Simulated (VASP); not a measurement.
# Cr (P6_3/mmc) in VASP: notebook

Cr is run at these levels: RPBE; tasks: relaxation of cell and atoms, single point.

Program: VASP 6.6.1. These are calculated values, not measurements. Logs are shortened: lines on timing, memory, paths and dates and some standing lists are left out, and cuts for length are marked.

## Step 1: The cell of the first run

The structure is hexagonal, space group P6_3/mmc (No. 194). The conventional cell has a = 2.569 Å, b = 2.569 Å, c = 8.391 Å, α = 90.00°, β = 90.00°, γ = 120.00°. Cr (site symmetry -3m) has 12 Cr at 2.57 Å within 3.4 Å. Cr (site symmetry -6m2) has 12 Cr at 2.57 Å within 3.4 Å.

This isn't the form of Cr at room conditions, which is bcc.

## Step 2: Relaxation of cell and atoms, RPBE

INCAR

```
SYSTEM = Cr
PREC = Accurate ; ENCUT = 600
EDIFF = 1E-6 ; ISMEAR = -1
SIGMA = 0.1 ; LREAL = .FALSE.
LASPH = .TRUE. ; NELM = 100
ALGO = Normal ; ISIF = 3
LWAVE = .FALSE. ; LCHARG = .FALSE.
GGA = RP ; IBRION = 2
NSW = 80 ; EDIFFG = -0.01
```

KPOINTS

```
Automatic mesh
0
G
  14 14 4
  0 0 0
```

POSCAR

```
Cr
1.0
    2.5692592270      0.0000000000      0.0000000000
   -1.2846296135      2.2250437595      0.0000000000
    0.0000000000      0.0000000000      8.3912006354
Cr
4
Direct
    0.0000000000      0.0000000000      0.0000000000
    0.0000000000      0.0000000000      0.5000000000
    0.3333333333      0.6666666667      0.2500000000
    0.6666666667      0.3333333333      0.7500000000
```

Potentials or basis: VASP PAW PBE potentials, release 64 (Cr_pv).

Command:

```sh
cat potpaw_PBE.64/Cr_pv/POTCAR > POTCAR
mpirun -np 1 vasp_std > vasp.out
```

OUTCAR:

```text
SYSTEM = Cr
   PREC = Accurate
   ENCUT = 600
   EDIFF = 1E-6
   ISMEAR = -1
   LREAL = .FALSE.
   LASPH = .TRUE.
   NELM = 100
   ISIF = 3
   GGA = RP
   IBRION = 2
   NSW = 80
   EDIFFG = -0.01

 ion  position               nearest neighbor table
   1  0.000  0.000  0.000-   3 2.57   4 2.57   4 2.57   3 2.57   4 2.57   3 2.57
   2  0.000  0.000  0.500-   3 2.57   4 2.57   4 2.57   3 2.57   4 2.57   3 2.57
   3  0.333  0.667  0.250-   1 2.57   2 2.57   1 2.57   2 2.57   1 2.57   2 2.57
   4  0.667  0.333  0.750-   1 2.57   2 2.57   1 2.57   2 2.57   1 2.57   2 2.57

  LATTYP: Found a hexagonal cell.
 ALAT       =     2.5692592270
 C/A-ratio  =     3.2660000000

  Lattice vectors:

 A1 = (   2.5692592270,   0.0000000000,   0.0000000000)
 A2 = (  -1.2846296135,   2.2250437595,   0.0000000000)
 A3 = (   0.0000000000,   0.0000000000,   8.3912006354)

Analysis of symmetry for initial positions (statically):
=====================================================================
 Subroutine PRICEL returns:
 Original cell was already a primitive cell.

 Routine SETGRP: Setting up the symmetry group for a
 hexagonal supercell.

 Subroutine GETGRP returns: Found 24 space group operations
 (whereof 12 operations were pure point group operations)
 out of a pool of 24 trial point group operations.

The static configuration has the point symmetry D_3d.
 The point group associated with its full space group is D_6h.

Analysis of symmetry for dynamics (positions and initial velocities):
=====================================================================
 Subroutine PRICEL returns:
 Original cell was already a primitive cell.

 Routine SETGRP: Setting up the symmetry group for a
 hexagonal supercell.

 Subroutine GETGRP returns: Found 24 space group operations
 (whereof 12 operations were pure point group operations)
 out of a pool of 24 trial point group operations.

The dynamic configuration has the point symmetry D_3d.
 The point group associated with its full space group is D_6h.

 Subroutine INISYM returns: Found 24 space group operations
 (whereof 12 operations are pure point group operations),
 and found     1 'primitive' translations

----------------------------------------------------------------------------------------

                                     Primitive cell

  volume of cell :      47.9701

  direct lattice vectors                    reciprocal lattice vectors
     2.569259227  0.000000000  0.000000000     0.389217246  0.224714682  0.000000000
    -1.284629613  2.225043760  0.000000000     0.000000000  0.449429363  0.000000000
     0.000000000  0.000000000  8.391200635     0.000000000  0.000000000  0.119172457

  length of vectors
     2.569259227  2.569259227  8.391200635     0.449429363  0.449429363  0.119172457

  position of ions in fractional coordinates (direct lattice)
     0.000000000  0.000000000  0.000000000
     0.000000000  0.000000000  0.500000000
     0.333333333  0.666666667  0.250000000
     0.666666667  0.333333333  0.750000000

  ion indices of the primitive-cell ions
   primitive index   ion index
                 1           1
                 2           2
                 3           3
                 4           4

----------------------------------------------------------------------------------------

 KPOINTS: Automatic mesh

Automatic generation of k-mesh.
 Grid dimensions read from file:
 generate k-points for:   14   14    4

 Generating k-lattice:

  Cartesian coordinates                     Fractional coordinates (reciprocal lattice)
     0.027801232  0.016051049  0.000000000     0.071428571  0.000000000  0.000000000
     0.000000000  0.032102097  0.000000000     0.000000000  0.071428571  0.000000000
     0.000000000  0.000000000  0.029793114     0.000000000  0.000000000  0.250000000

  Length of vectors
     0.032102097  0.032102097  0.029793114

  Shift w.r.t. Gamma in fractional coordinates (k-lattice)
     0.000000000  0.000000000  0.000000000

 Subroutine IBZKPT returns following result:
 ===========================================

 Found     72 irreducible k-points:

 Following reciprocal coordinates:
            Coordinates               Weight
  0.000000  0.000000  0.000000      1.000000
  0.071429  0.000000  0.000000      6.000000
  0.142857  0.000000  0.000000      6.000000
  0.214286  0.000000  0.000000      6.000000
  0.285714  0.000000  0.000000      6.000000
  0.357143  0.000000  0.000000      6.000000
[... 16 lines left out ...]
  0.285714  0.285714  0.000000      6.000000
  0.357143  0.285714  0.000000      6.000000
 [... further k-points ...]
   k-points           NKPTS =     72   k-points in BZ     NKDIM =     72   number of bands    NBANDS=     28
   number of dos      NEDOS =    301   number of ions     NIONS =      4
   total plane-waves  NPLWV =  40320
   dimension x,y,z NGX =    24 NGY =   24 NGZ =   70
   dimension x,y,z NGXF=    48 NGYF=   48 NGZF=  140
   ions per type =               4
   NGX,Y,Z   is equivalent  to a cutoff of  15.53, 15.53, 13.87 a.u.
   NGXF,Y,Z  is equivalent  to a cutoff of  31.06, 31.06, 27.74 a.u.
 SYSTEM =  Cr
   PREC   = accura    normal or accurate (medium, high low for compatibility)
   ISTART =      0    job   : 0-new  1-cont  2-samecut
   ICHARG =      2    charge: 1-file 2-atom 10-const
   ISPIN  =      1    spin polarized calculation?
   LNONCOLLINEAR =      F non collinear calculations
   LSORBIT =      F    spin-orbit coupling
   LASPH  =      T    aspherical Exc in radial PAW
   ENCUT  =  600.0 eV  44.10 Ry    6.64 a.u.   5.13  5.13 16.76*2*pi/ulx,y,z
   NELM   =    100;   NELMIN=  2; NELMDL= -5     # of ELM steps
   EDIFF  = 0.1E-05   stopping-criterion for ELM
   LREAL  =      F    real-space projection
   EDIFFG = -.1E-01   stopping-criterion for IOM
   NSW    =     80    number of steps for IOM
   IBRION =      2    ionic relax: 0-MD 1-quasi-New 2-CG
   NFREE  =      1    steps in history (QN), initial steepest desc. (CG)
   ISIF   =      3    stress and relaxation
   ISYM   =      2    0-nonsym 1-usesym 2-fastsym
   POTIM  = 0.5000    time-step for ionic-motion
   TEBEG  =    0.0;   TEEND  =   0.0 temperature during run
   PSTRESS=    0.0 pullay stress
   NELECT =      48.0000    total number of electrons
   NUPDOWN=      -1.0000    fix difference up-down
   EMIN   =  10.00;   EMAX   =-10.00  energy-range for DOS
   EFERMI =   0.00;   METHOD = LEGACY
   ISMEAR =    -1;   SIGMA  =   0.10  broadening in eV -4-tet -1-fermi 0-gaus
   EFERMI_NEDOS =   21; number of points for ismear=-14 and -15
   IALGO  =     38    algorithm
   IMIX   =      4    mixing-type and parameters
     AMIX     =   0.40;   BMIX     =  1.00
     AMIX_MAG =   1.60;   BMIX_MAG =  1.00
  volume/ion in A,a.u.               =      11.99        80.93
  Fermi-wavevector in a.u.,A,eV,Ry     =   1.637439  3.094310 36.480015  2.681205
  Thomas-Fermi vector in A             =   2.728578
   LORBIT       =      0    0 simple, 1 ext, 2 COOP (PROOUT), +10 PAW based schemes
   GGA     = RP    functional components
   LHFCALC =     F    Hartree Fock is set to
   AEXX    =    0.0000 exact exchange contribution
   IVDW    =     0    specifies the selected vdW correction
   LEPSILON=     F    determine dielectric tensor
   LRPA    =     F    only Hartree local field effects (RPA)
 conjugate gradient relaxation of ions
 non-spin polarized calculation
  energy-cutoff  :      600.00
  volume of cell :       47.97
 maximum number of plane-waves:      1625
 NGX is ok and might be reduce to    24
   NGX = 11   NGY = 11   NGZ = 33

--------------------------------------- Ionic step        1  -------------------------------------------

 number of electron      47.9999983 magnetization

 Free energy of the ion-electron system (eV)
  ---------------------------------------------------
  ext. energy  EPLUGINS =         0.00000000
  ---------------------------------------------------
  free energy    TOTEN  =       -34.44024206 eV

  energy without entropy =      -34.17458840  energy(sigma->0) =      -34.30741523

------------------------ aborting loop because EDIFF is reached ----------------------------------------

  FORCE on cell =-STRESS in cart. coord.  units (eV):
  Direction    XX          YY          ZZ          XY          YZ          ZX
  --------------------------------------------------------------------------------------
  -------------------------------------------------------------------------------------
  Total        0.2304917      0.2304917      1.9552479     -0.0000000     -0.0000000      0.0000000
  in kB        7.6983095      7.6983095     65.3043068     -0.0000000     -0.0000000      0.0000000
  external PRESSURE =      26.9003086 kB  Pullay stress =       0.0000000 kB
[... 175 lines left out ...]
  energy  without entropy=      -34.2875536691  energy(sigma->0) =      -34.39661834

--------------------------------------- Ionic step        6  -------------------------------------------

 number of electron      47.9999974 magnetization

 E-fermi :   9.9796     XC(G=0): -13.1443

 val. band max:        9.9714461609   @ k =   0.2143   0.0714   0.0000
 cond. band min:       9.9801659572   @ k =   0.2857   0.0714   0.2500
 fundamental gap:      0.0087197962
 Fermi energy:         9.9795779223

 k-point     1 :       0.0000    0.0000    0.0000
  band No.  band energies     occupation
      1     -33.3135      2.00000
      2     -33.0153      2.00000
      3     -33.0049      2.00000
      4     -32.6971      2.00000
      5     -32.6060      2.00000
      6     -32.6060      2.00000
[... 733 lines left out ...]
     27      10.9274      0.00015
     28      11.2060      0.00001

 [... further k-points ...]

------------------------ aborting loop because EDIFF is reached ----------------------------------------

  FORCE on cell =-STRESS in cart. coord.  units (eV):
  Direction    XX          YY          ZZ          XY          YZ          ZX
  --------------------------------------------------------------------------------------
  -------------------------------------------------------------------------------------
  Total       -1.3364997     -1.3364997     -0.9218991      0.0000000      0.0000000     -0.0000000
  in kB      -43.2748964    -43.2748964    -29.8504265      0.0000000      0.0000000     -0.0000000
  external PRESSURE =     -38.8000731 kB  Pullay stress =       0.0000000 kB
[... 61 lines left out ...]
  energy  without entropy=      -34.3003898973  energy(sigma->0) =      -34.40922804

--------------------------------------- Ionic step        8  -------------------------------------------

 number of electron      47.9999996 magnetization

 Free energy of the ion-electron system (eV)
  ---------------------------------------------------
  ext. energy  EPLUGINS =         0.00000000
  ---------------------------------------------------
  free energy    TOTEN  =       -34.51807241 eV

  energy without entropy =      -34.30023919  energy(sigma->0) =      -34.40915580

 E-fermi :  10.2246     XC(G=0): -13.2473

 val. band max:       10.2235821996   @ k =   0.0714   0.0000   0.2500
 cond. band min:      10.2288002237   @ k =   0.0714   0.0714   0.5000
 fundamental gap:      0.0052180241
 Fermi energy:        10.2245778547

 k-point     1 :       0.0000    0.0000    0.0000
  band No.  band energies     occupation
      1     -33.0854      2.00000
      2     -32.7721      2.00000
      3     -32.7605      2.00000
      4     -32.4367      2.00000
      5     -32.3322      2.00000
      6     -32.3322      2.00000
[... 733 lines left out ...]
     27      11.1735      0.00015
     28      11.4610      0.00001

 [... further k-points ...]

------------------------ aborting loop because EDIFF is reached ----------------------------------------

  FORCE on cell =-STRESS in cart. coord.  units (eV):
  Direction    XX          YY          ZZ          XY          YZ          ZX
  --------------------------------------------------------------------------------------
  -------------------------------------------------------------------------------------
  Total       -0.0162777     -0.0162777      0.0394733      0.0000000     -0.0000000     -0.0000000
  in kB       -0.5367287     -0.5367287      1.3015612      0.0000000     -0.0000000     -0.0000000
  external PRESSURE =       0.0760346 kB  Pullay stress =       0.0000000 kB
[... 19 lines left out ...]
  FREE ENERGIE OF THE ION-ELECTRON SYSTEM (eV)
  ---------------------------------------------------
  free  energy   TOTEN  =       -34.5180724052 eV

  energy  without entropy=      -34.3002391900  energy(sigma->0) =      -34.40915580

 reached required accuracy - stopping structural energy minimisation
```

It took 5.1 min on 1 thread of Intel Xeon 6975P-C (Granite Rapids), shared host; peak memory 0.24 GiB.

What came out:

```
Free energy                           : -34.5181 eV
Relaxed volume                        : 12.15 Å³/atom
Relaxed cell                          : a = 2.518 Å, b = 2.518 Å, c = 8.849 Å, α = 90.00°, β = 90.00°, γ = 120.00°
Space group after relaxing (to 0.1 Å) : P6_3/mmc (No. 194)
Energy gained by relaxing             : 19.5 meV/atom
Ionic steps                           : 8
Pressure after relaxing               : 0.0 GPa
```

Step by step:
```tsv
step	energy change (eV)	largest force (eV/Å)	pressure (GPa)	volume (Å³)
1	0.0000	0.0000	2.69	47.97
2	-0.0214	0.0000	-3.60	49.37
3	-0.0217	0.0000	-3.11	49.25
4	-0.0407	0.0000	-3.48	49.33
5	-0.0654	0.0000	-3.89	49.52
6	-0.0663	0.0000	-3.88	49.48
7	-0.0778	0.0000	0.12	48.57
8	-0.0778	0.0000	0.01	48.59
```

Final structure:
```cif
data_structure
_symmetry_space_group_name_H-M 'P 1'
_symmetry_Int_Tables_number 1
_cell_length_a 2.5181
_cell_length_b 2.5181
_cell_length_c 8.8485
_cell_angle_alpha 90.000
_cell_angle_beta 90.000
_cell_angle_gamma 120.000
_cell_volume 48.59
loop_
_atom_site_label
_atom_site_type_symbol
_atom_site_fract_x
_atom_site_fract_y
_atom_site_fract_z
_atom_site_occupancy
Cr1 Cr 0.00000 0.00000 0.00000 1
Cr2 Cr 0.00000 0.00000 0.50000 1
Cr3 Cr 0.33333 0.66667 0.25000 1
Cr4 Cr 0.66667 0.33333 0.75000 1
```

Caveat: the highest band isn't always empty, so the run may have too few bands; the PAW data sets were made with another functional, which shifts forces and pressure a little; the run has no spin polarisation. Spin polarisation is off, so any magnetic state and its effect on volume and gap are missing.

## Step 3: Single point, RPBE, collinear spin, ferromagnetic start (12.15 Å³/atom)

This run uses another cell than the first one, of 12.15 Å³/atom.

INCAR

```
ALGO     = Normal         # electronic algorithm
EDIFF    = 1E-6           # SCF threshold, eV
ENCUT    = 520            # plane-wave cutoff, eV
GGA      = RP             # functional
ISIF     = 2              # what is computed and relaxed
ISMEAR   = -1             # smearing method
ISPIN    = 2              # spin polarisation
LASPH    = True           # aspherical terms in the spheres
LCHARG   = True           # write CHGCAR
LELF     = True           # ELF
LMAXMIX  = 4              # l up to which the mixer works
LORBIT   = 11             # projections on sites
LREAL    = False          # projectors in reciprocal space
LVHAR    = True         
LWAVE    = False          # write WAVECAR
MAGMOM   = 1.5 1.5 1.5 1.5 # initial moments
NBANDS   = 36             # bands
NELM     = 150            # most SCF steps
PREC     = Accurate       # precision mode
SIGMA    = 0.05           # smearing width, eV
```

KPOINTS

```
k-points
0
Gamma
  16 16 4
```

POSCAR

```
Cr
1.0
    2.5144789677      0.0000000000      0.0000000000
   -1.2572394838      2.1776026633      0.0000000000
    0.0000000000      0.0000000000      8.8794743287
Cr
4
Direct
    0.0000000000      0.0000000000      1.0000000000
    0.0000000000      1.0000000000      0.5000000000
    0.3333333333      0.6666666667      0.2500000000
    0.6666666667      0.3333333333      0.7500000000
```

Potentials or basis: VASP PAW PBE potentials, release 64 (Cr_pv).

Command:

```sh
cat potpaw_PBE.64/Cr_pv/POTCAR > POTCAR
mpirun -np 1 vasp_std > vasp.out
```

Run time: 5.5 min. Hardware: 1 thread of Intel Xeon Platinum 8259CL at 2.50GHz (Skylake/Cascade Lake), shared host; peak memory 0.33 GiB.

The run converged. Its results:

* Free energy: -34.4349 eV
* Pressure: -0.3 GPa
* Band gap on the k mesh: zero (filled and empty bands overlap)
* Net moment: 0.00 μB per cell
* Valence electrons inside the program's atomic spheres: Cr 10.98

Stress tensor (GPa, compression positive):
```
-0.25  0.00  0.00
 0.00 -0.25  0.00
 0.00  0.00 -0.50
```

Levels at points of the mesh, in eV from the Fermi level:
Spin up:
| k point | band 21 | band 22 | band 23 | band 24 | band 25 | band 26 | band 27 | band 28 |
| --- | --- | --- | --- | --- | --- | --- | --- | --- |
| (0.00, 0.00, 0.00) | -0.42 | -0.34 | -0.34 | -0.18 | -0.18 | -0.16 | -0.08 | -0.08 |
| (0.50, 0.00, 0.00) | -0.74 | -0.30 | -0.19 | 0.90 | 0.90 | 1.68 | 2.22 | 2.25 |
| (0.00, 0.00, 0.50) | -0.35 | -0.35 | -0.35 | -0.35 | -0.17 | -0.17 | -0.17 | -0.17 |
| (0.50, 0.00, 0.50) | 0.09 | 0.09 | 0.11 | 0.11 | 0.61 | 0.61 | 1.82 | 1.82 |
Spin down:
| k point | band 20 | band 21 | band 22 | band 23 | band 24 | band 25 | band 26 | band 27 | band 28 | band 29 |
| --- | --- | --- | --- | --- | --- | --- | --- | --- | --- | --- |
| (0.00, 0.00, 0.00) | -0.42 | -0.42 | -0.34 | -0.34 | -0.18 | -0.18 | -0.16 | -0.08 | -0.08 | 1.12 |
| (0.50, 0.00, 0.00) | -1.41 | -0.74 | -0.30 | -0.19 | 0.90 | 0.90 | 1.68 | 2.22 | 2.25 | 2.49 |
| (0.00, 0.00, 0.50) | -1.02 | -0.35 | -0.35 | -0.35 | -0.35 | -0.17 | -0.17 | -0.17 | -0.17 | 1.29 |
| (0.50, 0.00, 0.50) | -1.53 | 0.09 | 0.09 | 0.11 | 0.11 | 0.61 | 0.61 | 1.82 | 1.82 | 2.70 |

Caveat: the moments typed at the start vanished in this run; the PAW data sets were made with another functional, which shifts forces and pressure a little.

Checking the settings:

The output of one of the VASP runs behind these results (Cr, RPBE, 14×14×4 mesh) holds a warning:

```
Your highest band is occupied at some k-points! Unless you are
performing a calculation for an insulator or semiconductor, without
unoccupied bands, you have included TOO FEW BANDS!! Please increase
the parameter NBANDS in file INCAR to ensure that the highest band
is unoccupied at all k-points. It is always recommended to include
a few unoccupied bands to accelerate the convergence of
molecular-dynamics runs (even for insulators or semiconductors),
since the presence of unoccupied bands improves wavefunction
prediction and helps to suppress 'band-crossings'.
```

With 28 bands the highest one wasn't always empty. A run without an empty band can't tell whether further states should be occupied, and if they should, its results are off.

So the calculation was run again with this line in the INCAR, all else as before:

```
NBANDS = 40
```

The warning no longer appears.

|  | first run | second run |
| --- | --- | --- |
| energy per atom, σ → 0 (eV) | -8.6023 | -8.6023 |
| relaxed volume per atom (Å³) | 12.15 | 12.15 |
| relaxed length of the first cell vector (Å) | 2.518 | 2.518 |
| relaxed length of the third cell vector (Å) | 8.849 | 8.851 |

Here the values hardly move, which could only be known by checking.

Both runs used VASP 6.6.1, the later one in a build with local bug fixes. The second took 9.4 min on one core of an Intel Xeon 6975P-C, on a shared host.
